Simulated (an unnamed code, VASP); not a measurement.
# Cross-check of Al between VASP and the unnamed code, part 2 of 2

Aim: how closely do two programs agree when they are given the same cell, functional and k mesh? The cell is taken from a series of runs on this material, whose earlier steps may have relaxed, scaled, displaced or heated it; both programs get it as it stands.

VASP 6.6.1 and the unnamed code.

So far: The structure; VASP: zone-centre phonons, PBEsol.

## (3) the unnamed code: zone-centre phonons, PBEsol

Level of this step: the unnamed code beside VASP: Kohn-Sham DFT, plane waves, PBEsol (unnamed code).

The unnamed code runs on its PAW soft_1 files.

The same cell, functional, mesh and smearing now go to the unnamed code, which takes its cutoff from its data sets.

input.yaml reads:

```yaml
crystal:
  lattice:
    - [1.9238061815, 1.9238061815, 0.0]
    - [-1.9238061815, 1.9238061815, 0.0]
    - [0.0, 0.0, 31.8800272]
  atoms:
    - { symbol: Al, position: [0.0, 0.0, 0.1992423379] }
    - { symbol: Al, position: [0.5, 0.5, 0.2672519677] }
    - { symbol: Al, position: [0.0, 0.0, 0.3352615976] }
  periodic: [true, true, false]
kpoints:
  mp_grid: { grid: [16, 16, 1] }
hamiltonian:
  xc: pbesol
  pseudopotentials: { kind: paw, paw: { folder: soft_1 }, xc_functional: pbe }
scf:
  occupations: { method: methfessel_paxton, width: 0.2 }
output:
  eigenvalues: true
phonons:
  method: dfpt
  qmesh: [4, 4, 1]
  temperatures: { t_max: 1000, t_step: 50 }
  qpath:
    path: [[0.0, 0.0, 0.0], [0.0, 0.5, 0.0], [0.5, 0.5, 0.0], [0.0, 0.0, 0.0]]
    npoints: 10
```

Started as:

```sh
dft run input.yaml --threads 4 --pin off --max-ram 16384MiB --backend cpu --events-out ev --progress --plain --runs-dir out
```

Numbers of over 12 decimals in the logs are rounded to 6 here.

What it wrote:

```text
Warning: crystal.symmetry: narrowed to the stabiliser of the run's FFT grids — unitary ops 16 → 8. A phonons.method: dfpt run fills in the rows of the dynamical matrix that it does not solve by its symmetry operations, which is exact only for operations that map its FFT grids onto themselves: filled in by any other, the frequencies could depend on the order in which like atoms are typed, or, by more than the grids' own error, on where the crystal sits among the grids' points. Excluded: 8 operations. The run can therefore solve more perturbations, solve them on more k-points, or both, and cost more. [rest of the remark cut]
Engine: dft, aarch64-unknown-linux-gnu
Pseudopotentials: kind: paw
Pseudopotential: Al, paw, valence charge 3, recommended cutoff 420 eV (normal), soft_1/Al.paw
Functional definition: PBEsol
  exchange = pbesol_x
  correlation = pbesol_c
Crystal: 3 atoms, lattice volume = 235.978 Å³
Basis set: ecut = 420 eV, 4711 PW (Γ), exchange–correlation on 40×40×432 points (8 copies of the dense FFT grid, shifted against one another)
Bands: 9, of which v1, the nominal top of the filled ones, is band 5 counted from 1 (4 counted from 0)
Symmetry: 16 space group operations
k-points: 45 of 256 (irreducible under 8 space group operations)
Non-local potential: Al, projectors of the file, l = 0: 2, l = 1: 2, l = 2: 1
PAW form: soft (Blöchl's): semilocal exchange-correlation on the pseudo side does not see the compensation charge
PAW frozen core: Al, regenerated for the run's functional, and the local potential with it (the file was generated under x = pbe(κ = 0.804, μ = 0.219515), c = pbe(β = 0.066725))
PAW one-centre angular grid: Al, 110 points (default); XC on 64 Gauss nodes
Initial density: superposition of atomic densities (neutral atoms: chi_scale 0, normalization atom)
Initial wavefunctions: pseudopotential atomic-orbital guess
Functional: x = pbesol(κ = 0.804, μ = 0.123457), c = pbesol(β = 0.046)
SCF iter   1: F=—  HF=-1573.150648 eV  |F-HF|=—  |Δ(HF+E_count)|=         —  Δρ=1.32e-2  dr2=2.86e0  ethr=3.10e-3  ⟨swp⟩=11.1  Hψ=5096  notcnv=0
preconditioner: auto → LDOS  [metal: Δε(μ)=0.003 eV  Ē_g=7.341 eV  σ=0.200 eV  W_gap=0.01  n_scr=16 (ndim 8)  ℏωp=7.3 eV  f_vac=0.674  D(μ)=1.23/eV (n_scr^D=8)  β→1.0]
SCF iter   2: F=—  HF=-1572.716981 eV  |F-HF|=—  |Δ(HF+E_count)|=   4.34e-1  S|Δr|=    0.00e0  Δρ=7.92e-3  dr2=7.38e-1  ethr=3.10e-3  ⟨swp⟩=4.0  Hψ=1255  notcnv=0  defer=11
SCF iter   3: F=—  HF=-1572.610879 eV  |F-HF|=—  |Δ(HF+E_count)|=   1.06e-1  S|Δr|=    0.00e0  Δρ=1.06e-3  dr2=8.00e-3  ethr=3.10e-3  ⟨swp⟩=3.7  Hψ=1004  notcnv=0  defer=11
SCF iter   4: F=—  HF=-1572.609332 eV  |F-HF|=—  |Δ(HF+E_count)|=   1.55e-3  S|Δr|=    0.00e0  Δρ=2.16e-4  dr2=1.29e-4  ethr=8.89e-5  ⟨swp⟩=2.8  Hψ=862  notcnv=0  defer=11
SCF iter   5: F=—  HF=-1572.609393 eV  |F-HF|=—  |Δ(HF+E_count)|=   6.04e-5  S|Δr|=    0.00e0  Δρ=2.86e-5  dr2=3.41e-6  ethr=1.44e-6  ⟨swp⟩=3.2  Hψ=780  notcnv=0  defer=11
SCF iter   6: F=—  HF=-1572.609396 eV  |F-HF|=—  |Δ(HF+E_count)|=   3.35e-6  S|Δr|=    0.00e0  Δρ=3.33e-6  dr2=6.04e-8  ethr=3.79e-8  ⟨swp⟩=2.7  Hψ=663  notcnv=0  defer=11
SCF iter   7: F=—  HF=-1572.609402 eV  |F-HF|=—  |Δ(HF+E_count)|=   5.56e-6  S|Δr|=    0.00e0  Δρ=4.81e-7  dr2=7.57e-10  ethr=6.71e-10  ⟨swp⟩=3.1  Hψ=795  notcnv=0  defer=11
iter 8 met the thresholds in force, and the SCF goes on: an eigenvalue changes by 1.96 meV, over its tolerance of 1.01 meV (output.eigenvalues, Limitations)
SCF iter   8: F=-1572.609402 eV  HF=-1572.609402 eV  |F-HF|=7.90e-10  |Δ(HF+E_count)|=   5.61e-9  S|Δr|=    0.00e0  Δρ=4.23e-8  dr2=6.31e-12  ethr=1.00e-12  ⟨swp⟩=13.3  Hψ=4380  notcnv=0
SCF iter   9: F=-1572.609402 eV  HF=-1572.609402 eV  |F-HF|=7.50e-12  |Δ(HF+E_count)|=  7.86e-10  S|Δr|=    0.00e0  Δρ=5.68e-9  dr2=8.18e-14  ethr=1.00e-12  ⟨swp⟩=7.0  Hψ=2193  notcnv=0
SCF 1 converged in 9 iterations: F = -1572.609402 eV  dr2 = 8.18e-14
  greatest PAW one-centre occupation: 0.485 electrons in one spin orbital (limit 2), on the Al atom at site 2 (counted from 0), in its partial waves of l = 0
phonons: the bands overlap, so this run is a metal and interpolates without the dipole-dipole term. If the crystal is really an insulator or semiconductor, its LO-TO splitting is missing
NSCF: frozen V_eff on 45 k-points
NSCF: frozen V_eff on 73 k-points
DFPT response loops at q = (0, 0, 0) (fractional): preconditioner auto → none (partly filled bands, converged f_vac=0.694); β = 0.50; Broyden in place of MSR1
NSCF: frozen V_eff on 512 k-points
DFPT response loops at q = (0, 0.25, 0) (fractional): mixed as the last ones told, above
NSCF: frozen V_eff on 260 k-points
DFPT response loops at q = (0, -0.5, 0) (fractional): mixed as the last ones told, above
NSCF: frozen V_eff on 272 k-points
DFPT response loops at q = (0.25, 0.25, 0) (fractional): mixed as the last ones told, above
NSCF: frozen V_eff on 512 k-points
DFPT response loops at q = (0.25, -0.5, 0) (fractional): mixed as the last ones told, above
NSCF: frozen V_eff on 146 k-points
DFPT response loops at q = (-0.5, -0.5, 0) (fractional): mixed as the last ones told, above
SCF converged after 9 iterations
Stability not checked: this state was not tested for a lower state beside it, because cold or Methfessel-Paxton smearing, or corrected tetrahedra, fill the levels in a way that the test cannot read (fill_not_monotonic; see scf.lower_state_search)
an eigenvalue changed by more than its tolerance at an iteration that met the thresholds in force, so the SCF went on 1 time: the last check found none over its tolerance
Free energy (F): -1572.609402 eV
Harris-Foulkes:  -1572.609402 eV  (|F-HF|=7.50e-12)
Internal energy: -1572.608349 eV  (E = F + TS)
E sigma→0 (E₀):  -1572.609139 eV
Entropy (-TS):   -0.001052 eV (-0.351 meV/atom)
Fermi energy:    -4.254772 eV
--- Per-component energies (eV) ---
  E_band       = -75.227194
  E_kinetic    = 64.704837
  E_local      = -5721.713843  (includes V_loc(G=0)·N_el)
  E_nonlocal   = 31.251230
  E_hartree    = 2823.183791
  E_xc         = -110.203114
  E_vxc        = -85.339476  (∫ρ·V_xc dr)
  E_paw        = -1370.266723  (= ΣΔE_a)
  E_vpaw       = -10.497507  (= ΣTr[D̂ρ^β])
  E_aug_tail   = -0.000007  (compensation charges beyond the density's cutoff)
  E_ewald      = 2710.378062
  E_core_change = 0.057417  (= ΣΔE_core)
  E_smearing   = -0.001052  (= −TS)
  E_closure    = 0.000000  (closes the sum)
  Σ components = -1572.609402   (vs F -1572.609402, Δ=0.00e0)
--- Band table (eV; the first three rows and the last of 45) ---
  k-point 0: bands = ["-14.9049", "-12.9024", "-9.8546", "-6.7993", "-3.0570", "-0.7543 (-0.7561°)", "0.0216 (-0.0556°)", "0.5744", "1.1352"]
  k-point 1: bands = ["-14.8272", "-12.8255", "-9.7778", "-6.7262", "-2.9845", "-0.6773 (-0.6791°)", "0.0988 (0.0225°)", "0.6520", "1.2001"]
  k-point 2: bands = ["-14.5945", "-12.5949", "-9.5481", "-6.5072", "-2.7739", "-0.5292 (-0.5292°)", "-0.4495 (-0.4512°)", "0.3403", "0.8685"]
  k-point 44: bands = ["-6.0153", "-6.0153", "-4.5611", "-4.1802", "-4.1802", "-4.1531", "-2.6469", "-2.0095", "-1.4297"]
  ° read free of the cell's end (the report's vacuum.weakly_bound_levels)
--- Phonons (Γ-DFPT): 6 representative perturbations + reference (Σ response iterations 20) ---
  ASR residual: 2.657e-5 → 0.000e0 eV/Å²; symmetrization residual: 9.879e-7 eV/Å²
  The last average, over the group as it would stand without the narrowing to the FFT grids, took up to 2.829e-7 eV/Å² of the zone centre's force constants
  ASR residual per site (eV/Å²): 2.66e-5 5.55e-6 4.06e-6
  Γ frequencies (cm⁻¹): 0.00 0.00 0.00 61.77 61.77 153.55 153.55 159.51 275.63
--- Phonons (arbitrary-q DFPT): 6 irreducible q on the 4×4×1 mesh ---
  q = [0.0000, 0.0000, 0.0000] (star 1, of the zone-centre solve; hermiticity 3.93e-7, symmetrization 3.83e-16, taken by the last average 5.63e-8): -0.00 -0.00 -0.00 61.77 61.77 153.55 153.55 159.51 275.63
  q = [0.0000, 0.2500, 0.0000] (star 4, 6 solved perturbations in 1200 linear systems a pass and spin channel, the states on 256 of 256 k-point pairs; hermiticity 1.76e-7, symmetrization 1.61e-10, taken by the last average 3.61e-6): 45.59 48.24 73.65 122.25 146.81 201.62 234.15 262.00 262.22
  q = [0.0000, -0.5000, 0.0000] (star 2, 6 solved perturbations in 633 linear systems a pass and spin channel, the states on 130 of 256 k-point pairs; hermiticity 9.31e-8, symmetrization 1.37e-10, taken by the last average 2.10e-6): -25.01 31.88 118.76 125.68 156.25 173.34 313.68 343.10 344.39
  q = [0.2500, 0.2500, 0.0000] (star 4, 9 solved perturbations on 136 of 256 k-point pairs; hermiticity 1.53e-7, symmetrization 1.09e-10, taken by the last average 2.26e-6): 102.45 129.85 181.81 188.97 219.08 221.22 252.61 253.69 270.47
  q = [0.2500, -0.5000, 0.0000] (star 4, 6 solved perturbations in 1200 linear systems a pass and spin channel, the states on 256 of 256 k-point pairs; hermiticity 5.47e-8, symmetrization 1.31e-10, taken by the last average 1.62e-6): 138.80 142.14 172.12 196.61 204.55 239.49 311.49 313.74 332.39
  q = [-0.5000, -0.5000, 0.0000] (star 1, 6 solved perturbations in 354 linear systems a pass and spin channel, the states on 73 of 256 k-point pairs; hermiticity 5.63e-8, symmetrization 5.69e-10, taken by the last average 1.35e-6): 139.45 144.76 175.46 283.80 283.80 295.77 295.77 318.23 318.23
  sum rule: each row above includes the acoustic sum rule's correction from the zone centre's row sums; it moved no ω² by more than (0.52 cm⁻¹)²
  mesh force constants: q→R imaginary residual 1.56e-18; ASR residual 2.657e-5 → 0.000e0 eV/Å²; symmetrization residual 2.665e-15 eV/Å²
  interpolated dispersion: 31 rows × 9 modes
  density of states and harmonic sums: on the 24×24×1 q-mesh, interpolated from the force constants of a 4×4×1 supercell (no non-analytic term)
  largest difference from the sums on the solved wave vectors: F 4.07e-2 eV, S 6.20e-5 and C_V 2.14e-5 eV/K
  zero-point energy: 0.107386 eV/cell   skipped modes (ω ≤ 0): 11, of them read as no rigid motion or as one in doubt: 8 (5.903e-2 modes/cell left out, lowest -25.01 cm⁻¹)   left out of the sums: 7.14e-3 of the cell's modes: C_V's classical limit lies that fraction below 3 k_B per atom; for a crystal, a wire or a layer, F and S can be off by more, and a phonons.interpolated_qmesh denser along its periods is the remedy for the sampling
```

Wall time 2.6 min (4 threads of Arm Neoverse V2, shared host); peak memory 1.4 GiB.

In the SCF lines HF is the Harris–Foulkes energy and dr2 the Hartree energy of the density residual, in eV; the loop may stop once dr2 is under the threshold and the program's other checks hold. Hψ counts applications of the Hamiltonian.

## (4) Side by side

Known differences besides the potentials themselves: the unnamed code cuts the interaction across the vacuum, VASP repeats the sheet with a dipole correction (LDIPOL); VASP's run holds the zone centre alone; the cutoff is 420 eV in the unnamed code and 500 eV in VASP; the unnamed code makes its cores anew for this functional, VASP keeps those of its PBE data sets. Total energies have different zeros and are not compared.

Both answers:

| quantity | unnamed code | VASP | difference |
| --- | --- | --- | --- |
| optical mode 1 to 2 (cm⁻¹) | 61.8 | 65.1 | -5.18 % |
| optical mode 3 to 4 (cm⁻¹) | 153.6 | 154.2 | -0.40 % |
| optical mode 5 (cm⁻¹) | 159.5 | 160.4 | -0.53 % |
| optical mode 6 (cm⁻¹) | 275.6 | 276.3 | -0.24 % |

Modes are paired by rising frequency, not by their patterns, so a pair may set unlike modes beside each other; they are those without the splitting of longitudinal modes. Where the cell holds vacuum, a pressure given here is an average over it and none of the material.

## (5) Summary of results

```json
{
  "r.m.s. difference of the optical zone-centre modes, each program's sorted by frequency (zone-centre phonons, PBEsol)": "2.0 cm⁻¹",
  "difference in optical mode 1 to 2 (zone-centre phonons, PBEsol)": "-5.2 %"
}
```

The r.m.s. difference of the optical zone-centre modes, each program's sorted by frequency is 2.0 cm⁻¹ (zone-centre phonons, PBEsol). Among the rows given in per cent, the largest difference of the zone-centre phonons, PBEsol pair is in optical mode 1 to 2, -5.2 %. How closely two codes agree says nothing of how well the functional describes the real material.

## A check: the dipole correction in a response run

The run discussed here is shown in an earlier part, not in this one.

The input of VASP's phonon run of Al at PBEsol combines linear response (IBRION = 8) with the dipole correction (LDIPOL). VASP doesn't warn of that, but in this version the combination can spoil the modes that move atoms along the normal.

The rerun leaves the dipole correction out. Changes to INCAR:

```diff
-LDIPOL = .TRUE.
-IDIPOL = 3
-DIPOL = 0.5 0.5 0.267
-LVHAR = .TRUE.
```

The runs side by side:

| run | LDIPOL |
| --- | --- |
| first run | on |
| rerun | off |
| finite displacements | on |

The modes in cm⁻¹, with imaginary ones negative and each column sorted, so that a row need not be the same vibration throughout:

| no. | first run | rerun | finite displacements | unnamed code, unchanged |
| --- | --- | --- | --- | --- |
| 1 | -0.8 | 0.0 | 0.0 | 0.0 |
| 2 | 0.0 | 0.0 | 0.0 | 0.0 |
| 3 | 0.0 | 0.0 | 0.0 | 0.0 |
| 4 | 65.1 | 65.1 | 62.4 | 61.8 |
| 5 | 65.1 | 65.1 | 62.4 | 61.8 |
| 6 | 154.2 | 154.2 | 154.2 | 153.6 |
| 7 | 154.2 | 154.2 | 154.2 | 153.6 |
| 8 | 160.4 | 160.4 | 160.4 | 159.5 |
| 9 | 276.3 | 276.3 | 276.3 | 275.6 |

Finite displacements (IBRION = 6) are an independent check, and do work with the dipole correction. Row by row, the rerun and that check differ by at most 2.8 cm⁻¹. Differences are taken before rounding. The first run was on 2 MPI ranks of AMD EPYC 9R45 (Zen 5), shared host. The new runs used another build of VASP 6.6.1, on 2 MPI ranks of AMD EPYC (Zen 4) in a virtual machine, shared host.

Row by row, the first run and the rerun differ by at most 0.8 cm⁻¹. Row by row, the rerun and the unnamed code differ by at most 3.4 cm⁻¹. The other numbers above are still those of the first settings.

[Lines on the potential files, build, host, timing and source positions are cut from VASP's logs without a mark.]

[Logs are printed without paths, hosts, clocks, repeated set-up lines and the standing remarks that a program may print on its own settings, such as how far it seeks lower states.]

[Hosts, paths, dates, database ids (printed as entryN), source tags and the programs' standing remarks are cut or masked in the printed files.]

[VASP runs that did not converge can be left out without a line of their own.]
